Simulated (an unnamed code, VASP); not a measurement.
**Te2Pt in two plane-wave programs**

One calculation is typed for both programs; each brings its own data sets. How far apart do they land? The cell is taken from a series of runs on this material, whose earlier steps may have relaxed, scaled, displaced or heated it; both programs get it as it stands.

Calculated with the unnamed code; plane waves, with VASP 6.6.1 beside it; LDA.

## (1) Set-up

The cell holds 3 atoms: 1 Pt and 2 Te. Cell: a = 3.898 Å, b = 3.898 Å, c = 30.424 Å, α = 90.0°, β = 90.0°, γ = 120.0°. Vacuum lies along c.

As a file:

```cif
data_structure
_symmetry_space_group_name_H-M 'P 1'
_symmetry_Int_Tables_number 1
_cell_length_a 3.8981
_cell_length_b 3.8981
_cell_length_c 30.4240
_cell_angle_alpha 90.000
_cell_angle_beta 90.000
_cell_angle_gamma 120.000
_cell_volume 400.37
loop_
_atom_site_label
_atom_site_type_symbol
_atom_site_fract_x
_atom_site_fract_y
_atom_site_fract_z
_atom_site_occupancy
Pt1 Pt 0.00000 0.00000 0.32869 1
Te2 Te 0.33333 0.66667 0.37456 1
Te3 Te 0.66667 0.33333 0.28282 1
```

## (2) VASP: zone-centre phonons, LDA, pair 1

Second derivatives magnify differences that forces hide, and they need a tight electronic threshold.

Lines of VASP's logs that name or quote its potential files are left out.

INCAR

```
SYSTEM = Te2Pt
PREC = Accurate
ENCUT = 500
EDIFF = 1E-08
NELM = 120
ISMEAR = 0
SIGMA = 0.01
LREAL = .FALSE.
ALGO = Normal
GGA = CA
NBANDS = 17
LASPH = .TRUE.
LORBIT = 11
LWAVE = .FALSE.
LCHARG = .FALSE.
ISIF = 2
LDIPOL = .TRUE.
IDIPOL = 3
DIPOL = 0.5 0.5 0.329
LVHAR = .TRUE.
IBRION = 8
GGA_COMPAT = .FALSE.
EFERMI = MIDGAP
NELMDL = -8
KPAR = 2
```

POSCAR

```
Te2Pt
1.0
    3.8981241965      0.0000000000      0.0000000000
   -1.9490620982      3.3758745813      0.0000000000
    0.0000000000      0.0000000000     30.4240000000
Pt Te
1 2
Direct
    0.0000000000      0.0000000000      0.3286878780
    0.3333333333      0.6666666667      0.3745554288
    0.6666666667      0.3333333333      0.2828203272
```

KPOINTS

```
Automatic mesh
0
Gamma
9 9 1
0 0 0
```

PAW data sets: Pt and Te (LDA family, release 64).

Started as:

```bash
$ mpirun -np 2 vasp_std
```

Numbers of over 12 decimals in the logs are rounded to 6 here.

The log of the run:

```text
[banner, memory and clock lines left out]
running    2 mpi-ranks, on    1 nodes
 distrk:  each k-point on    1 cores,    2 groups
 distr:  one band on    1 cores,    1 groups

 POSCAR found type information on POSCAR PtTe
 POSCAR found :  2 types and       3 ions
 LDA part: xc-table for (Slater(with rela. corr.)+CA(PZ))
 , standard interpolation
 POSCAR, INCAR and KPOINTS ok, starting setup
 FFT: planning ... GRIDC
 FFT: planning ... GRID_SOFT
 FFT: planning ... GRID
 WAVECAR not read
 entering main loop
       N       E                     dE             d eps       ncg     rms          rms(c)
DAV:   1     0.163752869183E+03    0.16375E+03   -0.61268E+03   408   0.846E+02
DAV:   2     0.264337536348E+01   -0.16111E+03   -0.15261E+03   671   0.147E+02
DAV:   3    -0.161862563790E+02   -0.18830E+02   -0.18650E+02   508   0.630E+01
DAV:   4    -0.165472725061E+02   -0.36102E+00   -0.36051E+00   595   0.103E+01
DAV:   5    -0.165534655370E+02   -0.61930E-02   -0.61928E-02   633   0.130E+00
DAV:   6    -0.165535557760E+02   -0.90239E-04   -0.90239E-04   607   0.112E-01
DAV:   7    -0.165535600602E+02   -0.42842E-05   -0.42840E-05   675   0.201E-02
DAV:   8    -0.165535601982E+02   -0.13803E-06   -0.13821E-06   591   0.241E-03    0.131E+01
DAV:   9    -0.161193493653E+02    0.43421E+00   -0.25423E+00   425   0.139E+01    0.791E+00
DAV:  10    -0.160373293701E+02    0.82020E-01   -0.10311E+00   454   0.929E+00    0.299E+00
DAV:  11    -0.159591597516E+02    0.78170E-01   -0.15735E-01   504   0.389E+00    0.723E-01
DAV:  12    -0.159566892504E+02    0.24705E-02   -0.44816E-02   529   0.154E+00    0.313E-01
DAV:  13    -0.159566416799E+02    0.47570E-04   -0.19138E-03   525   0.321E-01    0.313E-01
DAV:  14    -0.159567466770E+02   -0.10500E-03   -0.14036E-04   509   0.715E-02    0.983E-02
[...]
DAV:  25    -0.159569030168E+02   -0.12454E-06   -0.40681E-09   473   0.530E-04    0.443E-04
DAV:  26    -0.159569031218E+02   -0.10506E-06   -0.77706E-10   459   0.220E-04    0.174E-04
DAV:  27    -0.159569034394E+02   -0.31751E-06   -0.28210E-09   403   0.254E-04    0.270E-04
DAV:  28    -0.159569035072E+02   -0.67790E-07   -0.38877E-10   439   0.114E-04    0.202E-04
DAV:  29    -0.159569035753E+02   -0.68126E-07    0.87894E-11   426   0.522E-05    0.508E-05
DAV:  30    -0.159569035949E+02   -0.19622E-07    0.30660E-10   444   0.446E-05    0.623E-05
DAV:  31    -0.159569036091E+02   -0.14174E-07    0.26177E-10   367   0.539E-05    0.661E-06
DAV:  32    -0.159569036135E+02   -0.44181E-08    0.35574E-10   417   0.140E-05
   1 F= -.15956904E+02 E0= -.15956904E+02  d E =0.000000E+00
 Linear response reoptimize wavefunctions to high precision
DAV:   1    -0.159569036152E+02   -0.17324E-08    0.33498E-10   390   0.829E-06
DAV:   2    -0.159569036153E+02   -0.29104E-10    0.34451E-10   374   0.226E-06
 Linear response DOF=           4
 Linear response progress:
  Degree of freedom:   1/  4
       N       E                     dE             d eps       ncg     rms          rms(c)
RMM:   1    -0.255765603033E+00   -0.25577E+00   -0.24941E-01  1537   0.331E+00
RMM:   2    -0.250901575820E+00    0.48640E-02   -0.67068E-03  1293   0.487E-01    0.191E-01
RMM:   3    -0.250817382333E+00    0.84193E-04   -0.36695E-04  1311   0.121E-01    0.114E-01
RMM:   4    -0.251308478399E+00   -0.49110E-03   -0.59611E-04  1361   0.133E-01    0.190E-02
RMM:   5    -0.251257883239E+00    0.50595E-04   -0.40848E-05  1361   0.393E-02    0.808E-03
RMM:   6    -0.251261058134E+00   -0.31749E-05   -0.35653E-06  1430   0.106E-02    0.219E-03
RMM:   7    -0.251248722450E+00    0.12336E-04   -0.54798E-07  1469   0.372E-03    0.153E-03
RMM:   8    -0.251240260735E+00    0.84617E-05   -0.59164E-07  1465   0.178E-03    0.401E-04
RMM:   9    -0.251237447952E+00    0.28128E-05   -0.66607E-07  1508   0.709E-04    0.220E-04
RMM:  10    -0.251238033813E+00   -0.58586E-06   -0.15790E-07  1477   0.359E-04    0.547E-05
RMM:  11    -0.251238418440E+00   -0.38463E-06    0.10305E-08  1547   0.107E-04    0.142E-05
RMM:  12    -0.251238567624E+00   -0.14918E-06    0.67721E-08  1511   0.303E-05    0.458E-06
RMM:  13    -0.251238577229E+00   -0.96045E-08    0.95500E-09  1540   0.162E-05    0.315E-06
 first order change of Fermi-energy   0.81562E-03
 force on displaced ion       1 direction 1 : -14.705   0.000   0.000
 Linear response progress:
  Degree of freedom:   2/  4
       N       E                     dE             d eps       ncg     rms          rms(c)
RMM:   1    -0.320776755808E+00   -0.32078E+00   -0.42968E-01   933   0.351E+00
RMM:   2    -0.288354340989E+00    0.32422E-01   -0.20421E-02   718   0.759E-01    0.434E-01
RMM:   3    -0.280717024626E+00    0.76373E-02   -0.46901E-02   738   0.784E-01    0.333E-01
RMM:   4    -0.274609988058E+00    0.61070E-02   -0.59151E-03   681   0.302E-01    0.957E-02
RMM:   5    -0.274867672210E+00   -0.25768E-03   -0.46713E-04   707   0.886E-02    0.389E-02
RMM:   6    -0.274972902089E+00   -0.10523E-03   -0.15841E-05   720   0.212E-02    0.284E-02
RMM:   7    -0.275151289978E+00   -0.17839E-03   -0.22259E-05   725   0.183E-02    0.629E-03
RMM:   8    -0.275161290849E+00   -0.10001E-04   -0.61167E-07   736   0.386E-03    0.445E-03
RMM:   9    -0.275216735358E+00   -0.55445E-04   -0.69980E-06   718   0.734E-03    0.226E-03
RMM:  10    -0.275239683899E+00   -0.22949E-04   -0.86404E-07   739   0.274E-03    0.111E-03
RMM:  11    -0.275254504090E+00   -0.14820E-04   -0.99513E-07   735   0.152E-03    0.650E-04
RMM:  12    -0.275272174433E+00   -0.17670E-04   -0.25475E-06   751   0.191E-03    0.381E-04
RMM:  13    -0.275272874545E+00   -0.70011E-06   -0.12791E-06   770   0.813E-04    0.319E-04
RMM:  14    -0.275271947773E+00    0.92677E-06    0.16099E-07   782   0.817E-04    0.118E-04
RMM:  15    -0.275270974399E+00    0.97337E-06   -0.50713E-07   782   0.334E-04    0.774E-05
RMM:  16    -0.275269578152E+00    0.13962E-05   -0.21325E-07   779   0.247E-04    0.271E-05
RMM:  17    -0.275268598369E+00    0.97978E-06   -0.11179E-07   768   0.106E-04    0.227E-05
RMM:  18    -0.275268205274E+00    0.39309E-06    0.49746E-08   763   0.529E-05    0.804E-06
RMM:  19    -0.275267891678E+00    0.31360E-06   -0.61616E-08   756   0.409E-05    0.529E-06
RMM:  20    -0.275267894489E+00   -0.28109E-08   -0.43142E-08   685   0.107E-05    0.197E-06
 first order change of Fermi-energy   0.66049E-01
 force on displaced ion       1 direction 3 :  -0.000  -0.000 -13.987
 Linear response progress:
  Degree of freedom:   3/  4
       N       E                     dE             d eps       ncg     rms          rms(c)
RMM:   1    -0.426423445283E-01   -0.42642E-01    0.33702E-02  3451   0.109E+00
RMM:   2    -0.421587648571E-01    0.48358E-03   -0.20345E-03  2305   0.236E-01    0.903E-02
RMM:   3    -0.421108226368E-01    0.47942E-04   -0.11971E-04  2303   0.616E-02    0.572E-02
RMM:   4    -0.420455505803E-01    0.65272E-04   -0.25838E-05  2394   0.294E-02    0.834E-03
RMM:   5    -0.420358679068E-01    0.96827E-05   -0.12495E-06  2486   0.717E-03    0.386E-03
RMM:   6    -0.420304787978E-01    0.53891E-05   -0.75351E-07  2483   0.258E-03    0.134E-03
RMM:   7    -0.420297691351E-01    0.70966E-06    0.14850E-07  2513   0.689E-04    0.551E-04
RMM:   8    -0.420295068653E-01    0.26227E-06    0.58308E-08  2538   0.261E-04    0.105E-04
RMM:   9    -0.420294961594E-01    0.10706E-07   -0.21151E-09  2543   0.904E-05    0.412E-05
RMM:  10    -0.420294913865E-01    0.47729E-08   -0.20386E-08  2514   0.409E-05    0.721E-06
 first order change of Fermi-energy   0.40350E+00
 force on displaced ion       2 direction 1 :  -7.971  -0.001   0.001
 Linear response progress:
  Degree of freedom:   4/  4
       N       E                     dE             d eps       ncg     rms          rms(c)
RMM:   1    -0.840698958384E-01   -0.84070E-01    0.15614E-02  1134   0.122E+00
RMM:   2    -0.753830033960E-01    0.86869E-02   -0.34727E-03   721   0.342E-01    0.241E-01
RMM:   3    -0.730382370831E-01    0.23448E-02   -0.15703E-02   758   0.441E-01    0.220E-01
RMM:   4    -0.708220481259E-01    0.22162E-02   -0.18023E-03   699   0.172E-01    0.979E-02
RMM:   5    -0.707577310993E-01    0.64317E-04   -0.31972E-04   727   0.718E-02    0.226E-02
RMM:   6    -0.708164922309E-01   -0.58761E-04   -0.91535E-06   728   0.157E-02    0.174E-02
RMM:   7    -0.709048494912E-01   -0.88357E-04   -0.48863E-06   733   0.858E-03    0.340E-03
RMM:   8    -0.709317222413E-01   -0.26873E-04   -0.13426E-06   743   0.331E-03    0.229E-03
RMM:   9    -0.709715546465E-01   -0.39832E-04   -0.16338E-06   710   0.371E-03    0.141E-03
RMM:  10    -0.710155759397E-01   -0.44021E-04   -0.16756E-06   728   0.303E-03    0.104E-03
RMM:  11    -0.710214257562E-01   -0.58498E-05    0.18636E-07   733   0.844E-04    0.680E-04
RMM:  12    -0.710481096660E-01   -0.26684E-04   -0.11126E-06   759   0.189E-03    0.324E-04
RMM:  13    -0.710480296105E-01    0.80056E-07   -0.83618E-07   758   0.396E-04    0.235E-04
RMM:  14    -0.710518833932E-01   -0.38538E-05   -0.15327E-06   787   0.107E-03    0.142E-04
[...]
RMM:  20    -0.710484923567E-01    0.19674E-06   -0.62137E-09   770   0.306E-05    0.503E-06
RMM:  21    -0.710485199355E-01   -0.27579E-07   -0.29925E-08   662   0.640E-06    0.271E-06
RMM:  22    -0.710485734356E-01   -0.53500E-07   -0.50648E-09   663   0.914E-06    0.122E-06
RMM:  23    -0.710486224681E-01   -0.49032E-07   -0.10291E-08   627   0.469E-06    0.122E-06
RMM:  24    -0.710486785212E-01   -0.56053E-07   -0.35971E-09   630   0.440E-06    0.118E-06
RMM:  25    -0.710487007758E-01   -0.22255E-07   -0.57598E-09   516   0.345E-06    0.284E-07
RMM:  26    -0.710487115140E-01   -0.10738E-07   -0.23696E-10   533   0.332E-06    0.210E-07
RMM:  27    -0.710487147719E-01   -0.32579E-08    0.13368E-09   492   0.315E-06    0.135E-07
 first order change of Fermi-energy   0.21559E-01
 force on displaced ion       2 direction 3 :  -0.000   0.000  -9.810
 Linear response finished
```

OUTCAR, selected parts (step 2):

```text
ion  position               nearest neighbor table
   1  0.000  0.000  0.329-   3 2.65   2 2.65   3 2.65   2 2.65   3 2.65   2 2.65
   2  0.333  0.667  0.375-   1 2.65   1 2.65   1 2.65   3 3.59   3 3.59   3 3.59
   3  0.667  0.333  0.283-   1 2.65   1 2.65   1 2.65   2 3.59   2 3.59   2 3.59

  LATTYP: Found a hexagonal cell.
 ALAT       =     3.8981241965
 C/A-ratio  =     7.8047795469

 Subroutine GETGRP returns: Found 12 space group operations
 (whereof  6 operations were pure point group operations)

The static configuration has the point symmetry C_3v.
 The point group associated with its full space group is D_3d.

 Found     12 irreducible k-points:

   k-points           NKPTS =     12   k-points in BZ     NKDIM =     12   number of bands    NBANDS=     17

   dimension x,y,z NGX =    28 NGY =   28 NGZ =  224
   dimension x,y,z NGXF=    56 NGYF=   56 NGZF=  448

   ENCUT  =  500.0 eV  36.75 Ry    6.06 a.u.   7.11  7.11 55.47*2*pi/ulx,y,z

   NELECT =      22.0000    total number of electrons

 k-points in reciprocal lattice and weights: Automatic mesh
   0.00000000  0.00000000  0.00000000       0.012
   0.11111111  0.00000000  0.00000000       0.074
   0.22222222 -0.00000000  0.00000000       0.074
   0.33333333  0.00000000  0.00000000       0.074
   0.44444444 -0.00000000  0.00000000       0.074
   0.11111111  0.11111111  0.00000000       0.074
   0.22222222  0.11111111  0.00000000       0.148
   0.33333333  0.11111111  0.00000000       0.148
   0.44444444  0.11111111  0.00000000       0.074
   0.22222222  0.22222222  0.00000000       0.074
   0.33333333  0.22222222  0.00000000       0.148
   0.33333333  0.33333333  0.00000000       0.025

 dipolmoment           0.000000      0.000000     -0.000000 electrons x Angstroem

 average (electrostatic) potential at core
       1 -77.1920       2 -97.8586       3 -97.8586

  Total        0.8778158      0.8778158      0.0922679      0.0000000     -0.0000000     -0.0000000
  in kB        3.5128183      3.5128183      0.3692351      0.0000000     -0.0000000     -0.0000000
  external PRESSURE =       2.4649572 kB  Pullay stress =       0.0000000 kB

  energy-cutoff  :      500.00
  volume of cell :      400.37
      direct lattice vectors                 reciprocal lattice vectors
     3.898124196  0.000000000  0.000000000     0.256533643  0.148109768  0.000000000
    -1.949062098  3.375874581  0.000000000     0.000000000  0.296219535  0.000000000
     0.000000000  0.000000000 30.424000000     0.000000000  0.000000000  0.032868788

 POSITION                                       TOTAL-FORCE (eV/Angst)
 -----------------------------------------------------------------------------------
      0.00000      0.00000     10.00000        -0.000000      0.000000     -0.000000
     -0.00000      2.25058     11.39547        -0.000000      0.000000      0.038156
      1.94906      1.12529      8.60453         0.000000     -0.000000     -0.038156
 -----------------------------------------------------------------------------------
    total drift:                                0.000000      0.000000     -0.000015

 Eigenvectors and eigenvalues of the dynamical matrix
 ----------------------------------------------------

   1 f  =    5.701120 THz    35.821190 2PiTHz  190.168878 cm-1    23.577925 meV
             X         Y         Z           dx          dy          dz
      0.000000  0.000000 10.000000    -0.399942   -0.637853   -0.000000
     -0.000000  2.250583 11.395474     0.247231    0.394299    0.000000
      1.949062  1.125292  8.604526     0.247231    0.394299    0.000000

   2 f  =    5.701120 THz    35.821190 2PiTHz  190.168878 cm-1    23.577925 meV
             X         Y         Z           dx          dy          dz
      0.000000  0.000000 10.000000    -0.637853    0.399942    0.000000
     -0.000000  2.250583 11.395474     0.394299   -0.247231   -0.000000
      1.949062  1.125292  8.604526     0.394299   -0.247231   -0.000000

   3 f  =    5.633802 THz    35.398222 2PiTHz  187.923405 cm-1    23.299522 meV
             X         Y         Z           dx          dy          dz
      0.000000  0.000000 10.000000    -0.000000    0.000000   -0.743096
     -0.000000  2.250583 11.395474     0.000000   -0.000000    0.473185
      1.949062  1.125292  8.604526     0.000000   -0.000000    0.473185

   4 f  =    4.834152 THz    30.373870 2PiTHz  161.249940 cm-1    19.992436 meV
             X         Y         Z           dx          dy          dz
      0.000000  0.000000 10.000000    -0.000000    0.000000   -0.000000
     -0.000000  2.250583 11.395474     0.000000   -0.000000    0.707107
      1.949062  1.125292  8.604526    -0.000000    0.000000   -0.707107

   5 f  =    4.056476 THz    25.487590 2PiTHz  135.309473 cm-1    16.776229 meV
             X         Y         Z           dx          dy          dz
      0.000000  0.000000 10.000000     0.000000    0.000000   -0.000000
     -0.000000  2.250583 11.395474    -0.375636   -0.599080   -0.000000
      1.949062  1.125292  8.604526     0.375636    0.599080   -0.000000

   6 f  =    4.056476 THz    25.487590 2PiTHz  135.309473 cm-1    16.776229 meV
             X         Y         Z           dx          dy          dz
      0.000000  0.000000 10.000000    -0.000000   -0.000000   -0.000000
     -0.000000  2.250583 11.395474    -0.599080    0.375636    0.000000
      1.949062  1.125292  8.604526     0.599080   -0.375636   -0.000000

   7 f/i=    0.000298 THz     0.001875 2PiTHz    0.009955 cm-1     0.001234 meV
             X         Y         Z           dx          dy          dz
      0.000000  0.000000 10.000000     0.658160   -0.003946   -0.000000
     -0.000000  2.250583 11.395474     0.532349   -0.003191   -0.000000
      1.949062  1.125292  8.604526     0.532349   -0.003191   -0.000000

   8 f/i=    0.000298 THz     0.001875 2PiTHz    0.009955 cm-1     0.001234 meV
             X         Y         Z           dx          dy          dz
      0.000000  0.000000 10.000000    -0.003946   -0.658160    0.000000
     -0.000000  2.250583 11.395474    -0.003191   -0.532349    0.000000
      1.949062  1.125292  8.604526    -0.003191   -0.532349    0.000000

   9 f/i=    0.082659 THz     0.519363 2PiTHz    2.757213 cm-1     0.341851 meV
             X         Y         Z           dx          dy          dz
      0.000000  0.000000 10.000000    -0.000000   -0.000000   -0.669184
     -0.000000  2.250583 11.395474    -0.000000   -0.000000   -0.525448
      1.949062  1.125292  8.604526    -0.000000   -0.000000   -0.525448

 ELASTIC MODULI CONTR FROM IONIC RELAXATION (kBar)
 Direction    XX          YY          ZZ          XY          YZ          ZX
 --------------------------------------------------------------------------------
 XX        -157.1712    -80.3625   -150.9764     -0.0000     72.1557      0.0000
 YY         -80.3625   -157.1712   -150.9764     -0.0000    -72.1557     -0.0000
 ZZ        -150.9764   -150.9764   -191.9211     -0.0000      0.0000     -0.0000
 XY          -0.0000     -0.0000     -0.0000    -38.4044     -0.0000     66.9646
 YZ          72.1557    -72.1557      0.0000     -0.0000   -135.5690     -0.0000
 ZX           0.0000     -0.0000     -0.0000     66.9646     -0.0000   -116.7643
 --------------------------------------------------------------------------------

 vacuum level on the upper side and lower side of the slab         2.407         2.407
```

The gap is read on the k-mesh alone, so it is an upper bound where the band edges lie off the mesh. Energies printed during the response cycles are not total energies of the cell.

## Rerun: the dipole correction in a response run

The input of VASP's phonon run in step 2 combines linear response (IBRION = 8) with the dipole correction (LDIPOL). VASP doesn't warn of that, but in this version the combination can spoil the modes that move atoms along the normal.

The rerun leaves the dipole correction out. Changes to INCAR:

```diff
-LDIPOL = .TRUE.
-IDIPOL = 3
-DIPOL = 0.5 0.5 0.329
-LVHAR = .TRUE.
```

The runs of the test:

| run | LDIPOL |
| --- | --- |
| first run | on |
| rerun | off |
| finite displacements | on |

The modes in cm⁻¹, with imaginary ones negative and each column sorted, so that a row need not be the same vibration throughout:

| no. | first run | rerun | finite displacements |
| --- | --- | --- | --- |
| 1 | -2.8 | 0.0 | 0.0 |
| 2 | 0.0 | 0.0 | 0.0 |
| 3 | 0.0 | 0.0 | 0.0 |
| 4 | 135.3 | 135.3 | 135.3 |
| 5 | 135.3 | 135.3 | 135.3 |
| 6 | 161.2 | 161.2 | 161.2 |
| 7 | 187.9 | 188.0 | 188.0 |
| 8 | 190.2 | 190.2 | 190.2 |
| 9 | 190.2 | 190.2 | 190.2 |

Finite displacements (IBRION = 6) are an independent check, and do work with the dipole correction. Row by row, the rerun and that check differ by at most 0.1 cm⁻¹. The first run was on 2 MPI ranks of AMD EPYC 9R45 (Zen 5), shared host. The new runs used another build of VASP 6.6.1, on 2 MPI ranks of AMD EPYC (Zen 4) in a virtual machine, shared host.

Row by row, the first run and the rerun differ by at most 2.8 cm⁻¹. The other numbers above are still those of the first settings.

[end of part 1 of 2]

[Lines on the potential files, build, host, timing and source positions are cut from VASP's logs without a mark.]

[Logs are printed without paths, hosts, clocks, repeated set-up lines and the standing remarks that a program may print on its own settings, such as how far it seeks lower states.]

[Hosts, paths, dates, database ids (printed as entryN), source tags and the programs' standing remarks are cut or masked in the printed files.]

[VASP runs that did not converge can be left out without a line of their own.]
